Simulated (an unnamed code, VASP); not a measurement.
# SnTeSe in two plane-wave programs

Aim: how closely do two programs agree when they are given the same cell, functional and k mesh? The cell is taken from a series of runs on this material, whose earlier steps may have relaxed, scaled, displaced or heated it; both programs get it as it stands.

Method: plane waves, with VASP 6.6.1 beside it; PBE, in the unnamed code.

## Step 1: The starting structure

The cell holds 3 atoms: 1 Sn, 1 Se and 1 Te. Cell: a = 3.913 Å, b = 3.973 Å, c = 30.000 Å, α = 90.0°, β = 90.0°, γ = 119.5°. Vacuum lies along c.

As a file:

```xyz
3
Lattice="3.9128 0.0000 0.0000 -1.9564 3.4577 0.0000 0.0000 0.0000 30.0000" Properties=species:S:1:pos:R:3
Sn    1.9564    3.4495   10.0634
Se    0.0000    2.2969   11.6340
Te    1.9564    1.1690    8.2026
```

## Step 2: VASP: zone-centre phonons, PBE

Second derivatives magnify differences that forces hide, and they need a tight electronic threshold.

Lines of VASP's logs that name or quote its potential files are left out.

File INCAR:

```
SYSTEM = SnTeSe
PREC = Accurate
ENCUT = 500
EDIFF = 1E-08
NELM = 120
ISMEAR = 1
SIGMA = 0.2
LREAL = .FALSE.
ALGO = Normal
GGA = PE
NBANDS = 19
LORBIT = 11
LWAVE = .FALSE.
LCHARG = .FALSE.
ISIF = 2
LDIPOL = .TRUE.
IDIPOL = 3
DIPOL = 0.5 0.5 0.332
LVHAR = .TRUE.
IBRION = 8
LASPH = .TRUE.
GGA_COMPAT = .FALSE.
NELMDL = -8
KPAR = 2
```

File POSCAR:

```
SnTeSe
1.0
    3.9127600331      0.0000000000      0.0000000000
   -1.9563800165      3.4577036608      0.0000000000
    0.0000000000      0.0000000000     30.0000000000
Sn Se Te
1 1 1
Direct
    0.9988204946      0.9976409892      0.3354476588
    0.3321353019      0.6642706039      0.3877995988
    0.6690442034      0.3380884068      0.2734194089
```

File KPOINTS:

```
Automatic mesh
0
Gamma
12 12 1
0 0 0
```

Potentials, in the order of the species: Sn_d, Se and Te (PBE family, release 64).

Command:

```bash
$ mpirun -np 2 vasp_std
```

Numbers of over 12 decimals in the logs are rounded to 6 here.

The program printed:

```text
[banner, memory and clock lines left out]
running    2 mpi-ranks, on    1 nodes
 distrk:  each k-point on    1 cores,    2 groups
 distr:  one band on    1 cores,    1 groups

 POSCAR found type information on POSCAR SnSeTe
 POSCAR found :  3 types and       3 ions
 LDA part: xc-table for (Slater+PW92), standard interpolation
 POSCAR, INCAR and KPOINTS ok, starting setup
 FFT: planning ... GRIDC
 FFT: planning ... GRID_SOFT
 FFT: planning ... GRID
 WAVECAR not read
 entering main loop
       N       E                     dE             d eps       ncg     rms          rms(c)
DAV:   1     0.166438147311E+03    0.16644E+03   -0.99890E+03  1962   0.972E+02
DAV:   2     0.708483575076E+01   -0.15935E+03   -0.15599E+03  2184   0.209E+02
DAV:   3    -0.106719809295E+02   -0.17757E+02   -0.17696E+02  2157   0.818E+01
DAV:   4    -0.111740782238E+02   -0.50210E+00   -0.50120E+00  2283   0.164E+01
DAV:   5    -0.111873101602E+02   -0.13232E-01   -0.13231E-01  2436   0.242E+00
DAV:   6    -0.111874462114E+02   -0.13605E-03   -0.13605E-03  2358   0.227E-01
DAV:   7    -0.111874520879E+02   -0.58765E-05   -0.58764E-05  2486   0.422E-02
DAV:   8    -0.111874521770E+02   -0.89102E-07   -0.89238E-07  2374   0.520E-03    0.588E+00
DAV:   9    -0.110187722918E+02    0.16868E+00   -0.59429E-01  2151   0.613E+00    0.353E+00
DAV:  10    -0.110210235386E+02   -0.22512E-02   -0.42485E-01  1927   0.360E+00    0.962E-01
DAV:  11    -0.110060089578E+02    0.15015E-01   -0.16846E-01  1911   0.184E+00    0.329E-01
DAV:  12    -0.110047226246E+02    0.12863E-02   -0.84851E-03  1929   0.722E-01    0.221E-01
DAV:  13    -0.110047214631E+02    0.11615E-05   -0.28603E-03  2020   0.240E-01    0.110E-01
DAV:  14    -0.110046589066E+02    0.62556E-04   -0.12649E-03  2070   0.166E-01    0.428E-02
[...]
DAV:  24    -0.110049042341E+02   -0.29692E-05   -0.39288E-08  1753   0.631E-04    0.512E-04
DAV:  25    -0.110049056304E+02   -0.13963E-05   -0.36625E-08  1763   0.505E-04    0.285E-04
DAV:  26    -0.110049066881E+02   -0.10577E-05   -0.91460E-09  1682   0.300E-04    0.149E-04
DAV:  27    -0.110049070218E+02   -0.33378E-06   -0.22335E-09  1682   0.200E-04    0.269E-04
DAV:  28    -0.110049072159E+02   -0.19409E-06   -0.69125E-10  1747   0.157E-04    0.112E-04
DAV:  29    -0.110049072794E+02   -0.63447E-07    0.59646E-10  1776   0.123E-04    0.698E-05
DAV:  30    -0.110049073054E+02   -0.26055E-07    0.11034E-09  1693   0.500E-05    0.492E-05
DAV:  31    -0.110049073095E+02   -0.40886E-08    0.12448E-09  1385   0.184E-05
   1 F= -.11004907E+02 E0= -.11004639E+02  d E =-.805529E-03
 Linear response reoptimize wavefunctions to high precision
DAV:   1    -0.110049073141E+02   -0.45279E-08    0.12279E-09  1602   0.188E-05
DAV:   2    -0.110049073140E+02    0.52751E-10    0.12428E-09  1329   0.756E-06
DAV:   3    -0.110049073141E+02   -0.54570E-10    0.12478E-09  1168   0.378E-06
 Linear response DOF=           9
 Linear response progress:
  Degree of freedom:   1/  9
       N       E                     dE             d eps       ncg     rms          rms(c)
RMM:   1    -0.209426329060E+00   -0.20943E+00    0.65578E-01  3327   0.127E+01
RMM:   2    -0.214867980073E+00   -0.54417E-02   -0.14276E-02  5096   0.879E-01    0.750E-02
RMM:   3    -0.214795728179E+00    0.72252E-04   -0.12207E-03  5577   0.239E-01    0.392E-02
RMM:   4    -0.214585344707E+00    0.21038E-03   -0.11681E-04  5742   0.758E-02    0.193E-02
RMM:   5    -0.214469701430E+00    0.11564E-03   -0.19961E-05  5526   0.315E-02    0.477E-03
RMM:   6    -0.214469454219E+00    0.24721E-06   -0.28212E-06  6247   0.120E-02    0.259E-03
RMM:   7    -0.214477378130E+00   -0.79239E-05   -0.27731E-07  6001   0.473E-03    0.243E-04
RMM:   8    -0.214477192300E+00    0.18583E-06   -0.80089E-08  6330   0.196E-03    0.228E-04
RMM:   9    -0.214478118235E+00   -0.92593E-06    0.70055E-08  6168   0.873E-04    0.882E-05
RMM:  10    -0.214478676777E+00   -0.55854E-06    0.91109E-08  6215   0.418E-04    0.284E-05
RMM:  11    -0.214478604386E+00    0.72390E-07    0.72848E-08  6452   0.211E-04    0.900E-06
RMM:  12    -0.214478560917E+00    0.43470E-07    0.51803E-08  6359   0.107E-04    0.575E-06
[...]
RMM:   6    -0.796698189216E-01    0.58613E-05   -0.38416E-07  5708   0.348E-03    0.101E-03
RMM:   7    -0.796745216927E-01   -0.47028E-05   -0.12903E-07  5809   0.117E-03    0.401E-04
RMM:   8    -0.796753503148E-01   -0.82862E-06   -0.18070E-07  5944   0.417E-04    0.131E-04
RMM:   9    -0.796756042785E-01   -0.25396E-06    0.30158E-07  5896   0.163E-04    0.387E-05
RMM:  10    -0.796755050317E-01    0.99247E-07    0.27019E-07  5870   0.784E-05    0.876E-06
RMM:  11    -0.796754997719E-01    0.52598E-08   -0.83774E-08  6333   0.260E-05    0.557E-06
 first order change of Fermi-energy  -0.26696E-03
 force on displaced ion       2 direction 1 :  -2.553  -0.002   0.001
 Linear response progress:
  Degree of freedom:   5/  9
       N       E                     dE             d eps       ncg     rms          rms(c)
RMM:   1    -0.802714322826E-01   -0.80271E-01    0.82135E-02  3719   0.137E+00
RMM:   2    -0.795208068176E-01    0.75063E-03   -0.28355E-03  2778   0.274E-01    0.822E-02
RMM:   3    -0.797123241680E-01   -0.19152E-03   -0.19150E-04  3135   0.786E-02    0.433E-02
[...]
RMM:   6    -0.104600438273E+00   -0.10986E-03   -0.11774E-05  3392   0.175E-02    0.109E-02
RMM:   7    -0.104703579711E+00   -0.10314E-03   -0.93101E-06  3324   0.115E-02    0.258E-03
RMM:   8    -0.104709818524E+00   -0.62388E-05   -0.75093E-07  3294   0.349E-03    0.180E-03
RMM:   9    -0.104762381718E+00   -0.52563E-04   -0.18620E-06  3188   0.388E-03    0.859E-04
RMM:  10    -0.104778970981E+00   -0.16589E-04   -0.53449E-07  2988   0.180E-03    0.614E-04
RMM:  11    -0.104793406523E+00   -0.14436E-04   -0.91227E-07  2984   0.209E-03    0.285E-04
RMM:  12    -0.104792900867E+00    0.50566E-06   -0.33038E-07  3386   0.742E-04    0.220E-04
RMM:  13    -0.104793593704E+00   -0.69284E-06   -0.28728E-07  3094   0.927E-04    0.123E-04
RMM:  14    -0.104792757548E+00    0.83616E-06   -0.11179E-07  3333   0.271E-04    0.705E-05
[...]
RMM:  18    -0.104789992618E+00    0.51534E-07   -0.51923E-08  3355   0.355E-05    0.479E-06
RMM:  19    -0.104789974917E+00    0.17700E-07   -0.40892E-08  3305   0.216E-05    0.275E-06
RMM:  20    -0.104790054253E+00   -0.79335E-07    0.25328E-08  3287   0.904E-06    0.148E-06
RMM:  21    -0.104790151531E+00   -0.97279E-07    0.59310E-10  3005   0.676E-06    0.120E-06
RMM:  22    -0.104790251465E+00   -0.99934E-07    0.10159E-09  3010   0.441E-06    0.512E-07
RMM:  23    -0.104790303027E+00   -0.51561E-07    0.87327E-10  2735   0.304E-06    0.439E-07
RMM:  24    -0.104790316738E+00   -0.13711E-07   -0.21250E-09  2331   0.207E-06    0.231E-07
RMM:  25    -0.104790319383E+00   -0.26448E-08   -0.60739E-10  1879   0.143E-06    0.776E-08
 first order change of Fermi-energy  -0.62035E+00
 force on displaced ion       2 direction 3 :   0.000   0.170  -8.770
 Linear response progress:
  Degree of freedom:   7/  9
       N       E                     dE             d eps       ncg     rms          rms(c)
RMM:   1    -0.430803216547E-01   -0.43080E-01    0.28387E-02  6318   0.876E-01
RMM:   2    -0.427642541935E-01    0.31607E-03   -0.19737E-03  4985   0.234E-01    0.561E-02
RMM:   3    -0.428806593498E-01   -0.11641E-03   -0.13576E-04  5480   0.684E-02    0.387E-02
RMM:   4    -0.429901047500E-01   -0.10945E-03   -0.16544E-05  5601   0.264E-02    0.133E-02
RMM:   5    -0.430452880640E-01   -0.55183E-04   -0.21438E-06  5659   0.103E-02    0.261E-03
RMM:   6    -0.430455285125E-01   -0.24045E-06   -0.31576E-07  5632   0.370E-03    0.415E-04
RMM:   7    -0.430464417606E-01   -0.91325E-06    0.16820E-09  5851   0.102E-03    0.224E-04
RMM:   8    -0.430469655711E-01   -0.52381E-06    0.82932E-08  5777   0.339E-04    0.612E-05
RMM:   9    -0.430470624417E-01   -0.96871E-07    0.10808E-07  6185   0.121E-04    0.301E-05
RMM:  10    -0.430470594049E-01    0.30368E-08    0.58027E-08  5954   0.419E-05    0.118E-05
 first order change of Fermi-energy  -0.22788E-04
 force on displaced ion       3 direction 1 :  -1.682   0.001  -0.001
 Linear response progress:
  Degree of freedom:   8/  9
       N       E                     dE             d eps       ncg     rms          rms(c)
RMM:   1    -0.435053379282E-01   -0.43505E-01    0.30282E-02  3663   0.887E-01
RMM:   2    -0.432092770345E-01    0.29606E-03   -0.20074E-03  2891   0.236E-01    0.579E-02
RMM:   3    -0.433231856999E-01   -0.11391E-03   -0.13705E-04  3175   0.691E-02    0.400E-02
RMM:   4    -0.434358653267E-01   -0.11268E-03   -0.17619E-05  3246   0.272E-02    0.132E-02
RMM:   5    -0.434878420570E-01   -0.51977E-04   -0.20863E-06  3311   0.100E-02    0.294E-03
RMM:   6    -0.434892071953E-01   -0.13651E-05   -0.24591E-07  3292   0.330E-03    0.119E-03
RMM:   7    -0.434900660847E-01   -0.85889E-06   -0.26891E-08  3283   0.139E-03    0.324E-04
RMM:   8    -0.434905137407E-01   -0.44766E-06    0.12457E-07  3217   0.442E-04    0.125E-04
RMM:   9    -0.434910115653E-01   -0.49782E-06    0.11301E-07  3386   0.213E-04    0.228E-05
RMM:  10    -0.434909978382E-01    0.13727E-07    0.12197E-07  3571   0.685E-05    0.102E-05
RMM:  11    -0.434910061851E-01   -0.83469E-08   -0.64584E-08  3357   0.278E-05    0.479E-06
 first order change of Fermi-energy   0.67751E-01
 force on displaced ion       3 direction 2 :  -0.000  -1.967   0.034
 Linear response progress:
  Degree of freedom:   9/  9
       N       E                     dE             d eps       ncg     rms          rms(c)
RMM:   1    -0.819979519710E-01   -0.81998E-01    0.46710E-02  3658   0.141E+00
RMM:   2    -0.721409911012E-01    0.98570E-02   -0.88238E-03  3287   0.443E-01    0.199E-01
RMM:   3    -0.716277429201E-01    0.51325E-03   -0.58067E-03  3234   0.290E-01    0.171E-01
RMM:   4    -0.695023018290E-01    0.21254E-02   -0.73683E-04  2927   0.122E-01    0.595E-02
RMM:   5    -0.695137265017E-01   -0.11425E-04   -0.14395E-04  3149   0.524E-02    0.244E-02
RMM:   6    -0.695801776427E-01   -0.66451E-04   -0.11720E-05  3383   0.174E-02    0.135E-02
RMM:   7    -0.696807044115E-01   -0.10053E-03   -0.63291E-06  3059   0.107E-02    0.254E-03
RMM:   8    -0.696919198433E-01   -0.11215E-04   -0.11595E-06  3404   0.430E-03    0.168E-03
RMM:   9    -0.697418241799E-01   -0.49904E-04   -0.15263E-06  3094   0.359E-03    0.879E-04
RMM:  10    -0.697571529986E-01   -0.15329E-04   -0.46402E-07  3208   0.166E-03    0.599E-04
RMM:  11    -0.697716439660E-01   -0.14491E-04   -0.84873E-07  2977   0.201E-03    0.244E-04
RMM:  12    -0.697722872091E-01   -0.64324E-06   -0.38396E-07  3449   0.665E-04    0.207E-04
RMM:  13    -0.697726992979E-01   -0.41209E-06   -0.64178E-07  3137   0.915E-04    0.824E-05
RMM:  14    -0.697720565402E-01    0.64276E-06   -0.24588E-07  3501   0.320E-04    0.619E-05
[...]
RMM:  19    -0.697692135686E-01    0.10937E-06   -0.22461E-09  3303   0.271E-05    0.234E-06
RMM:  20    -0.697692470186E-01   -0.33450E-07    0.79730E-09  3290   0.662E-06    0.175E-06
RMM:  21    -0.697693304747E-01   -0.83456E-07    0.39282E-09  2893   0.917E-06    0.128E-06
RMM:  22    -0.697693663668E-01   -0.35892E-07   -0.30098E-09  3022   0.334E-06    0.114E-06
RMM:  23    -0.697694666472E-01   -0.10028E-06   -0.42774E-09  2988   0.394E-06    0.556E-07
RMM:  24    -0.697694850614E-01   -0.18414E-07    0.61177E-10  2008   0.163E-06    0.250E-07
RMM:  25    -0.697694997562E-01   -0.14695E-07    0.26641E-10  2235   0.175E-06    0.139E-07
RMM:  26    -0.697695036638E-01   -0.39077E-08    0.30988E-10  1908   0.126E-06    0.712E-08
 first order change of Fermi-energy  -0.11296E+01
 force on displaced ion       3 direction 3 :   0.000   0.033  -6.097
 Linear response finished
```

Hardware: 2 MPI ranks of AMD EPYC 7R43 (Zen 3), shared host.

From OUTCAR (step 2):

```text
ion  position               nearest neighbor table
   1  0.999  0.998  0.335-   2 2.76   2 2.76   2 2.79   3 2.94   3 2.95   3 2.95
   2  0.332  0.664  0.388-   1 2.76   1 2.76   1 2.79
   3  0.669  0.338  0.273-   1 2.94   1 2.95   1 2.95

  LATTYP: Found a base centered orthorhombic cell.
 ALAT       =     3.9127600331
 B/A-ratio  =     1.7673987832
 C/A-ratio  =     7.6672220495

 Subroutine GETGRP returns: Found  2 space group operations
 (whereof  2 operations were pure point group operations)

The static configuration has the point symmetry C_1h.

 Found     43 irreducible k-points:

   k-points           NKPTS =     43   k-points in BZ     NKDIM =     43   number of bands    NBANDS=     19

   dimension x,y,z NGX =    30 NGY =   30 NGZ =  224
   dimension x,y,z NGXF=    60 NGYF=   60 NGZF=  448

   ENCUT  =  500.0 eV  36.75 Ry    6.06 a.u.   7.13  7.24 54.70*2*pi/ulx,y,z

   NELECT =      26.0000    total number of electrons

 k-points in reciprocal lattice and weights: Automatic mesh
   0.00000000  0.00000000  0.00000000       0.007
   0.08333333  0.00000000  0.00000000       0.028
   0.16666667  0.00000000  0.00000000       0.028
   0.25000000  0.00000000  0.00000000       0.028
   0.33333333 -0.00000000  0.00000000       0.028
   0.41666667  0.00000000  0.00000000       0.028
   0.50000000  0.00000000  0.00000000       0.014
   0.00000000  0.08333333  0.00000000       0.014
   0.08333333  0.08333333  0.00000000       0.028
[...]
0.16666667  0.41666667  0.00000000       0.014
   0.00000000  0.50000000  0.00000000       0.007

 dipolmoment           0.000000      0.000000      0.027197 electrons x Angstroem

 average (electrostatic) potential at core
       1-110.1918       2 -61.0433       3 -96.9281

  Total        0.6686455      0.3697931      0.0313897      0.0000000     -0.0012146     -0.0000000
  in kB        2.6394552      1.4597455      0.1239098      0.0000000     -0.0047945     -0.0000000
  external PRESSURE =       1.4077035 kB  Pullay stress =       0.0000000 kB

  energy-cutoff  :      500.00
  volume of cell :      405.87
      direct lattice vectors                 reciprocal lattice vectors
     3.912760033  0.000000000  0.000000000     0.255574068  0.144604642  0.000000000
    -1.956380017  3.457703661  0.000000000     0.000000000  0.289209284  0.000000000
     0.000000000  0.000000000 30.000000000     0.000000000  0.000000000  0.033333333

 POSITION                                       TOTAL-FORCE (eV/Angst)
 -----------------------------------------------------------------------------------
      1.95638      3.44955     10.06343         0.000000      0.000368     -0.005139
     -0.00000      2.29685     11.63399        -0.000000     -0.000538      0.015310
      1.95638      1.16901      8.20258         0.000000      0.000170     -0.010172
 -----------------------------------------------------------------------------------
    total drift:                               -0.000000     -0.000141     -0.001628

 Eigenvectors and eigenvalues of the dynamical matrix
 ----------------------------------------------------

   1 f  =    6.177584 THz    38.814906 2PiTHz  206.062026 cm-1    25.548424 meV
             X         Y         Z           dx          dy          dz
      1.956380  3.449547 10.063430     0.000000    0.024355   -0.554170
     -0.000000  2.296851 11.633988    -0.000000   -0.027411    0.814457
      1.956380  1.169010  8.202582    -0.000000   -0.001648    0.167953

   2 f  =    3.792979 THz    23.831990 2PiTHz  126.520162 cm-1    15.686494 meV
             X         Y         Z           dx          dy          dz
      1.956380  3.449547 10.063430     0.000000    0.048100   -0.299449
     -0.000000  2.296851 11.633988    -0.000000   -0.034720   -0.385881
      1.956380  1.169010  8.202582    -0.000000   -0.018205    0.870388

   3 f  =    3.685797 THz    23.158545 2PiTHz  122.944951 cm-1    15.243224 meV
             X         Y         Z           dx          dy          dz
      1.956380  3.449547 10.063430    -0.709657   -0.000000   -0.000000
     -0.000000  2.296851 11.633988     0.691385    0.000000   -0.000000
      1.956380  1.169010  8.202582     0.135549    0.000000    0.000000

   4 f  =    3.510339 THz    22.056113 2PiTHz  117.092318 cm-1    14.517591 meV
             X         Y         Z           dx          dy          dz
      1.956380  3.449547 10.063430    -0.000000    0.721564    0.027893
     -0.000000  2.296851 11.633988     0.000000   -0.666625   -0.011831
      1.956380  1.169010  8.202582     0.000000   -0.172394   -0.065722

   5 f  =    2.425168 THz    15.237782 2PiTHz   80.894908 cm-1    10.029686 meV
             X         Y         Z           dx          dy          dz
      1.956380  3.449547 10.063430    -0.000000   -0.333239   -0.000814
     -0.000000  2.296851 11.633988    -0.000000   -0.557861   -0.009396
      1.956380  1.169010  8.202582     0.000000    0.759997    0.007613

   6 f  =    2.250739 THz    14.141809 2PiTHz   75.076567 cm-1     9.308304 meV
             X         Y         Z           dx          dy          dz
      1.956380  3.449547 10.063430     0.367672   -0.000000   -0.000000
     -0.000000  2.296851 11.633988     0.527536   -0.000000   -0.000000
      1.956380  1.169010  8.202582    -0.765848    0.000000    0.000000

   7 f/i=    0.002050 THz     0.012883 2PiTHz    0.068391 cm-1     0.008479 meV
             X         Y         Z           dx          dy          dz
      1.956380  3.449547 10.063430     0.000000    0.604385   -0.001024
     -0.000000  2.296851 11.633988     0.000000    0.492306   -0.000664
      1.956380  1.169010  8.202582     0.000000    0.626379   -0.001307

   8 f/i=    0.012847 THz     0.080722 2PiTHz    0.428541 cm-1     0.053132 meV
             X         Y         Z           dx          dy          dz
      1.956380  3.449547 10.063430     0.601003   -0.000000   -0.000000
     -0.000000  2.296851 11.633988     0.493652   -0.000000   -0.000000
      1.956380  1.169010  8.202582     0.628573   -0.000000   -0.000000

   9 f/i=    1.293826 THz     8.129350 2PiTHz   43.157395 cm-1     5.350833 meV
             X         Y         Z           dx          dy          dz
      1.956380  3.449547 10.063430    -0.000000   -0.010463   -0.776174
     -0.000000  2.296851 11.633988     0.000000    0.008946   -0.433044
      1.956380  1.169010  8.202582    -0.000000    0.000382   -0.458079

 ELASTIC MODULI CONTR FROM IONIC RELAXATION (kBar)
 Direction    XX          YY          ZZ          XY          YZ          ZX
 --------------------------------------------------------------------------------
 XX         -53.3133    -32.4450    -72.6256     -0.0000     11.9749      0.0000
 YY         -32.4450    -52.5414    -72.3520     -0.0000    -11.0695     -0.0000
 ZZ         -72.6256    -72.3520   -154.1627     -0.0000      0.6371      0.0000
 XY          -0.0000     -0.0000     -0.0000     -1.9198     -0.0000      7.5841
 YZ          11.9749    -11.0695      0.6371     -0.0000    -27.8530     -0.0000
 ZX           0.0000     -0.0000      0.0000      7.5841     -0.0000    -67.4065
 --------------------------------------------------------------------------------

 vacuum level on the upper side and lower side of the slab         2.432         2.068
```

Energies printed during the response cycles are not total energies of the cell.

## Going back: the dipole correction in a response run

The input of VASP's phonon run in step 2 combines linear response (IBRION = 8) with the dipole correction (LDIPOL). VASP doesn't warn of that, but in this version the combination can spoil the modes that move atoms along the normal. The modes show it: a free slab can be moved in any direction at no cost, so three of them must be zero, yet only two lie within 10 cm⁻¹ of zero.

The rerun leaves the dipole correction out. Changes to INCAR:

```diff
-LDIPOL = .TRUE.
-IDIPOL = 3
-DIPOL = 0.5 0.5 0.332
-LVHAR = .TRUE.
-KPAR = 2
+KPAR = 16
```

KPAR shares the k points among the ranks. The runs of the test:

| run | LDIPOL |
| --- | --- |
| first run | on |
| rerun | off |
| finite displacements | on |

The modes in cm⁻¹, with imaginary ones negative and each column sorted, so that a row need not be the same vibration throughout:

| no. | first run | rerun | finite displacements |
| --- | --- | --- | --- |
| 1 | -43.2 | -0.4 | -0.3 |
| 2 | -0.4 | -0.1 | -0.1 |
| 3 | -0.1 | -0.1 | 0.0 |
| 4 | 75.1 | 75.1 | 75.0 |
| 5 | 80.9 | 80.9 | 80.9 |
| 6 | 117.1 | 117.1 | 117.2 |
| 7 | 122.9 | 122.9 | 122.8 |
| 8 | 126.5 | 130.9 | 131.0 |
| 9 | 206.1 | 211.3 | 211.4 |

Finite displacements (IBRION = 6) are an independent check, and do work with the dipole correction. Row by row, the rerun and that check differ by at most 0.2 cm⁻¹. Differences are taken before rounding. The first run was on 2 MPI ranks of AMD EPYC 7R43 (Zen 3), shared host. The new runs used another build of VASP 6.6.1, on 16 MPI ranks of AMD EPYC (Zen 3) in a virtual machine, shared host.

Row by row, the first run and the rerun differ most at no. 1 (-43.2 against -0.4 cm⁻¹) and no. 9 (206.1 against 211.3 cm⁻¹). The new values replace the first ones. The other numbers above are still those of the first settings.

(Continued in part 2 of 2.)

[Lines on the potential files, build, host, timing and source positions are cut from VASP's logs without a mark.]

[Logs are printed without paths, hosts, clocks, repeated set-up lines and the standing remarks that a program may print on its own settings, such as how far it seeks lower states.]

[Hosts, paths, dates, database ids (printed as entryN), source tags and the programs' standing remarks are cut or masked in the printed files.]

[VASP runs that did not converge can be left out without a line of their own.]
